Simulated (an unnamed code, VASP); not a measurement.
# TiTe2: VASP beside the unnamed code, part 2 of 2

Aim: how closely do two programs agree when they are given the same cell, functional and k mesh? The cell is taken from a series of runs on this material, whose earlier steps may have relaxed, scaled, displaced or heated it; both programs get it as it stands.

VASP 6.6.1 and the unnamed code.

So far: The starting structure; VASP: zone-centre phonons, PBE.

## 3. The unnamed code: zone-centre phonons, PBE

Level of this step: the unnamed code beside VASP: Kohn-Sham DFT, plane waves, PBE (unnamed code).

The unnamed code runs on its PAW soft_1 files.

The same cell, functional, mesh and smearing now go to the unnamed code, which takes its cutoff from its data sets.

Input file input.yaml:

```yaml
crystal:
  lattice:
    - [3.7539879042, 0.0, 0.0]
    - [-1.8769939521, 3.2510488906, 0.0]
    - [0.0, 0.0, 30.424]
  atoms:
    - { symbol: Ti, position: [0.0, 0.0, 0.328687878] }
    - { symbol: Te, position: [0.3333333333, 0.6666666667, 0.3859427272] }
    - { symbol: Te, position: [0.6666666667, 0.3333333333, 0.2714330288] }
  periodic: [true, true, false]
kpoints:
  mp_grid: { grid: [12, 12, 1] }
hamiltonian:
  xc: pbe
  pseudopotentials: { kind: paw, paw: { folder: soft_1 } }
scf:
  occupations: { method: methfessel_paxton, width: 0.2 }
output:
  eigenvalues: true
phonons:
  method: dfpt
```

Command:

```
> dft run input.yaml --threads 8 --pin off --max-ram 16384MiB --backend cpu --events-out ev --progress --plain --runs-dir out
```

Numbers of over 12 decimals in the logs are rounded to 6 here.

The program printed:

```text
Warning: crystal.symmetry: narrowed to the stabiliser of the run's FFT grids — unitary ops 12 → 6. A phonons.method: dfpt run fills in the rows of the dynamical matrix that it does not solve by its symmetry operations, which is exact only for operations that map its FFT grids onto themselves: filled in by any other, the frequencies could depend on the order in which like atoms are typed, or, by more than the grids' own error, on where the crystal sits among the grids' points. Excluded: 6 operations. The run can therefore solve more perturbations, solve them on more k-points, or both, and cost more. [rest of the remark cut]
Engine: dft, x86_64-unknown-linux-gnu
Pseudopotentials: kind: paw
Pseudopotential: Ti, paw, valence charge 12, recommended cutoff 420 eV (normal), soft_1/Ti.paw
Pseudopotential: Te, paw, valence charge 16, recommended cutoff 420 eV (normal), soft_1/Te.paw
Functional definition: PBE
  parameter kappa = 0.804
  parameter beta = 0.066725
  exchange = pbe_x(kappa = kappa, mu = beta*pi^2/3)
  correlation = pbe_c(beta = beta)
Crystal: 3 atoms, lattice volume = 371.307 Å³
Basis set: ecut = 420 eV, 7313 PW (Γ), exchange–correlation on 54×54×432 points (8 copies of the dense FFT grid, shifted against one another)
Bands: 27, of which v1, the nominal top of the filled ones, is band 22 counted from 1 (21 counted from 0)
Symmetry: 12 space group operations
k-points: 43 of 144 (irreducible under 2 space group operations, time reversal used)
Non-local potential: Ti, projectors of the file, l = 0: 3, l = 1: 2, l = 2: 3, l = 3: 1
Non-local potential: Te, projectors of the file, l = 0: 2, l = 1: 2, l = 2: 2, l = 3: 1
PAW form: soft (Blöchl's): semilocal exchange-correlation on the pseudo side does not see the compensation charge
PAW one-centre angular grid: Ti, 590 points (default); XC on 64 Gauss nodes
PAW one-centre angular grid: Te, 590 points (default); XC on 64 Gauss nodes
Initial density: superposition of atomic densities (neutral atoms: chi_scale 0, normalization atom)
Initial wavefunctions: pseudopotential atomic-orbital guess
Functional: x = pbe(κ = 0.804, μ = 0.219515), c = pbe(β = 0.066725)
SCF iter   1: F=—  HF=-16462.154143 eV  |F-HF|=—  |Δ(HF+E_count)|=         —  Δρ=1.33e-2  dr2=1.44e0  ethr=3.10e-3  ⟨swp⟩=13.2  Hψ=7604  notcnv=0
preconditioner: auto → LDOS  [metal: Δε(μ)=0.055 eV  Ē_g=6.224 eV  σ=0.200 eV  W_gap=0.23  n_scr=18 (ndim 8)  ℏωp=7.7 eV  f_vac=0.743  D(μ)=1.11/eV (n_scr^D=6)  β→1.0]
SCF iter   2: F=—  HF=-16462.528192 eV  |F-HF|=—  |Δ(HF+E_count)|=   3.74e-1  S|Δr|=    0.00e0  Δρ=1.29e-2  dr2=4.24e0  ethr=3.10e-3  ⟨swp⟩=4.2  Hψ=3158  notcnv=0  recentre
SCF iter   3: F=—  HF=-16461.880869 eV  |F-HF|=—  |Δ(HF+E_count)|=   6.47e-1  S|Δr|=    0.00e0  Δρ=4.66e-3  dr2=2.31e-1  ethr=3.10e-3  ⟨swp⟩=4.5  Hψ=2999  notcnv=0
SCF iter   4: F=—  HF=-16461.853836 eV  |F-HF|=—  |Δ(HF+E_count)|=   2.70e-2  S|Δr|=    0.00e0  Δρ=1.97e-3  dr2=1.99e-2  ethr=5.24e-4  ⟨swp⟩=2.4  Hψ=1916  notcnv=0
SCF iter   5: F=—  HF=-16461.850535 eV  |F-HF|=—  |Δ(HF+E_count)|=   3.30e-3  S|Δr|=    0.00e0  Δρ=2.80e-4  dr2=1.77e-4  ethr=4.53e-5  ⟨swp⟩=3.3  Hψ=2111  notcnv=0
SCF iter   6: F=—  HF=-16461.850739 eV  |F-HF|=—  |Δ(HF+E_count)|=   2.05e-4  S|Δr|=    0.00e0  Δρ=7.63e-5  dr2=1.96e-5  ethr=4.02e-7  ⟨swp⟩=3.3  Hψ=2602  notcnv=0
SCF iter   7: F=—  HF=-16461.850754 eV  |F-HF|=—  |Δ(HF+E_count)|=   1.48e-5  S|Δr|=    0.00e0  Δρ=2.00e-5  dr2=1.64e-6  ethr=4.45e-8  ⟨swp⟩=3.0  Hψ=2463  notcnv=0
SCF iter   8: F=—  HF=-16461.850822 eV  |F-HF|=—  |Δ(HF+E_count)|=   6.82e-5  S|Δr|=    0.00e0  Δρ=5.45e-6  dr2=1.64e-7  ethr=3.73e-9  ⟨swp⟩=3.6  Hψ=2550  notcnv=0
SCF iter   9: F=—  HF=-16461.850823 eV  |F-HF|=—  |Δ(HF+E_count)|=   1.23e-7  S|Δr|=    0.00e0  Δρ=7.11e-7  dr2=1.63e-9  ethr=3.73e-10  ⟨swp⟩=3.3  Hψ=2479  notcnv=0
SCF iter  10: F=—  HF=-16461.850823 eV  |F-HF|=—  |Δ(HF+E_count)|=   1.22e-8  S|Δr|=    0.00e0  Δρ=2.32e-7  dr2=2.40e-10  ethr=3.71e-12  ⟨swp⟩=4.1  Hψ=3036  notcnv=0
SCF iter  11: F=-16461.850823 eV  HF=-16461.850823 eV  |F-HF|=1.89e-10  |Δ(HF+E_count)|=   1.56e-9  S|Δr|=    0.00e0  Δρ=3.38e-8  dr2=7.50e-12  ethr=1.00e-12  ⟨swp⟩=12.8  Hψ=9515  notcnv=0
SCF 1 converged in 11 iterations: F = -16461.850823 eV  dr2 = 7.50e-12
  greatest PAW one-centre occupation: 0.999 electrons in one spin orbital (limit 2), on the Ti atom at site 0 (counted from 0), in its partial waves of l = 0
DFPT response loops at Γ: preconditioner auto → none (partly filled bands, converged f_vac=0.750); β = 0.50; Broyden in place of MSR1
SCF converged after 11 iterations
Stability not checked: this state was not tested for a lower state beside it, because cold or Methfessel-Paxton smearing, or corrected tetrahedra, fill the levels in a way that the test cannot read (fill_not_monotonic; see scf.lower_state_search)
Free energy (F): -16461.850823 eV
Harris-Foulkes:  -16461.850823 eV  (|F-HF|=1.89e-10)
Internal energy: -16461.854846 eV  (E = F + TS)
E sigma→0 (E₀):  -16461.851828 eV
Entropy (-TS):   0.004024 eV (1.341 meV/atom)
Fermi energy:    -4.838960 eV
--- Per-component energies (eV) ---
  E_band       = -1328.457569
  E_kinetic    = 623.216089
  E_local      = -87367.784688  (includes V_loc(G=0)·N_el)
  E_nonlocal   = 193.241695
  E_hartree    = 43269.246230
  E_xc         = -360.214949
  E_vxc        = -348.159299  (∫ρ·V_xc dr)
  E_paw        = -10385.684377  (= ΣΔE_a)
  E_vpaw       = -967.464270  (= ΣTr[D̂ρ^β])
  E_aug_tail   = 0.000105  (compensation charges beyond the density's cutoff)
  E_ewald      = 37566.125048
  E_smearing   = 0.004024  (= −TS)
  E_closure    = 0.000000  (closes the sum)
  Σ components = -16461.850823   (vs F -16461.850823, Δ=0.00e0)
--- Band table (eV; the first three rows and the last of 43) ---
  k-point 0: bands = [... 18 lower, -6.3069, -6.2712, -4.4164, -4.4164, -4.3395, -3.6978, -3.6978, -1.4832, ... 1 higher]
  k-point 1: bands = [... 18 lower, -6.2965, -5.9301, -4.8839, -4.6422, -4.3898, -3.6837, -3.5466, -1.9351, ... 1 higher]
  k-point 2: bands = [... 18 lower, -6.2842, -6.0315, -5.7260, -5.0130, -4.4855, -3.6123, -3.3992, -2.5336, ... 1 higher]
  k-point 42: bands = [... 18 lower, -7.4913, -7.1201, -7.0842, -6.4677, -3.9617, -3.7417, -3.4611, -2.8658, ... 1 higher]
--- Phonons (Γ-DFPT): 6 representative perturbations + reference, on 43 of 144 k-points (Σ response iterations 31) ---
  ASR residual: 1.144e-4 → 0.000e0 eV/Å²; symmetrization residual: 2.406e-5 eV/Å²
  The last average, over the group as it would stand without the narrowing to the FFT grids, took up to 3.220e-6 eV/Å² of the zone centre's force constants
  ASR residual per site (eV/Å²): 1.14e-4 4.08e-5 3.46e-5
  Γ frequencies (cm⁻¹): 0.00 0.00 0.00 92.21 92.21 134.03 155.11 155.11 261.80
  non-analytic LO–TO correction: not included (Born effective charges unavailable; polar crystals: no LO–TO splitting at Γ)
```

Elapsed: 21 s, on 8 threads of AMD EPYC 9B45 (Zen 5), shared host; peak memory 2 GiB.

Reading the cycles: dr2 is the Hartree energy of the density residual (eV), the measure of convergence; HF is the Harris–Foulkes estimate of the energy, which meets the free energy F at convergence.

## 4. Comparison

Known differences besides the potentials themselves: the unnamed code cuts the interaction across the vacuum, VASP repeats the sheet with a dipole correction (LDIPOL); the data sets hold 44 valence electrons in the unnamed code (on its PAW soft_1 files) and 24 in VASP; the cutoff is 420 eV in the unnamed code and 500 eV in VASP. Total energies have different zeros and are not compared.

Compared:

```
                              quantity  unnamed  VASP  difference
frequency 9 of the sorted lists (cm⁻¹)   261.8  391.8      -130.0
```

That frequency is where the two lists differ most. Here are all the zone-centre modes by rising frequency (cm⁻¹; imaginary ones negative). Three are rigid translations and should lie at zero:

```
program                                                       modes
 unnamed      0.0, 0.0, 0.0, 92.2, 92.2, 134.0, 155.1, 155.1, 261.8
   VASP  -101.4, -0.1, -0.1, 92.4, 92.4, 133.9, 155.6, 155.6, 391.8
```

Not compared: the zone-centre modes one by one (VASP has an acoustic mode far from zero). Where the cell holds vacuum, a pressure given here is an average over it and none of the material.

## 5. What came out

* difference in frequency 9 of the sorted lists (zone-centre phonons, PBE): -130 cm⁻¹

In words: The difference in frequency 9 of the sorted lists is -130 cm⁻¹ (zone-centre phonons, PBE). The data sets hold unlike numbers of valence electrons (44 in the unnamed code and 24 in VASP), so part of the differences may come from the potentials. What causes the difference of the zone-centre phonons, PBE pair stays open here. How closely two codes agree says nothing of how well the functional describes the real material.

## Correction: the dipole correction in a response run

The run discussed here is shown in an earlier part, not in this one.

The input of VASP's phonon run of TiTe2 at PBE combines linear response (IBRION = 8) with the dipole correction (LDIPOL). VASP doesn't warn of that, but in this version the combination can spoil the modes that move atoms along the normal. The modes show it: a free slab can be moved in any direction at no cost, so three of them must be zero, yet only two lie within 10 cm⁻¹ of zero.

The rerun leaves the dipole correction out. Changes to INCAR:

```diff
-LDIPOL = .TRUE.
-IDIPOL = 3
-DIPOL = 0.5 0.5 0.329
-LVHAR = .TRUE.
-KPAR = 2
+KPAR = 8
```

KPAR shares the k points among the ranks. The runs side by side:

| run | LDIPOL |
| --- | --- |
| first run | on |
| rerun | off |
| finite displacements | on |

The modes in cm⁻¹, with imaginary ones negative and each column sorted, so that a row need not be the same vibration throughout:

| no. | first run | rerun | finite displacements | unnamed code, unchanged |
| --- | --- | --- | --- | --- |
| 1 | -101.4 | -0.1 | -0.1 | 0.0 |
| 2 | -0.1 | -0.1 | -0.1 | 0.0 |
| 3 | -0.1 | -0.1 | 0.0 | 0.0 |
| 4 | 92.4 | 92.4 | 92.3 | 92.2 |
| 5 | 92.4 | 92.4 | 92.3 | 92.2 |
| 6 | 133.9 | 133.9 | 134.0 | 134.0 |
| 7 | 155.6 | 155.3 | 155.2 | 155.1 |
| 8 | 155.6 | 155.3 | 155.2 | 155.1 |
| 9 | 391.8 | 261.8 | 261.8 | 261.8 |

Finite displacements (IBRION = 6) are an independent check, and do work with the dipole correction. Row by row, the rerun and that check differ by at most 0.1 cm⁻¹. The first run was on 2 MPI ranks of AMD EPYC 9R45 (Zen 5), shared host. The new runs used another build of VASP 6.6.1, on 8 MPI ranks of AMD EPYC (Zen 3) in a virtual machine, shared host.

Row by row, the first run and the rerun differ most at no. 1 (-101.4 against -0.1 cm⁻¹) and no. 9 (391.8 against 261.8 cm⁻¹). Row by row, the rerun and the unnamed code differ by at most 0.3 cm⁻¹. These values supersede the first ones. Other numbers and conclusions above still rest on the first settings, and may be off too.

[Lines on the potential files, build, host, timing and source positions are cut from VASP's logs without a mark.]

[Logs are printed without paths, hosts, clocks, repeated set-up lines and the standing remarks that a program may print on its own settings, such as how far it seeks lower states.]

[Hosts, paths, dates, database ids (printed as entryN), source tags and the programs' standing remarks are cut or masked in the printed files.]

[VASP runs that did not converge can be left out without a line of their own.]
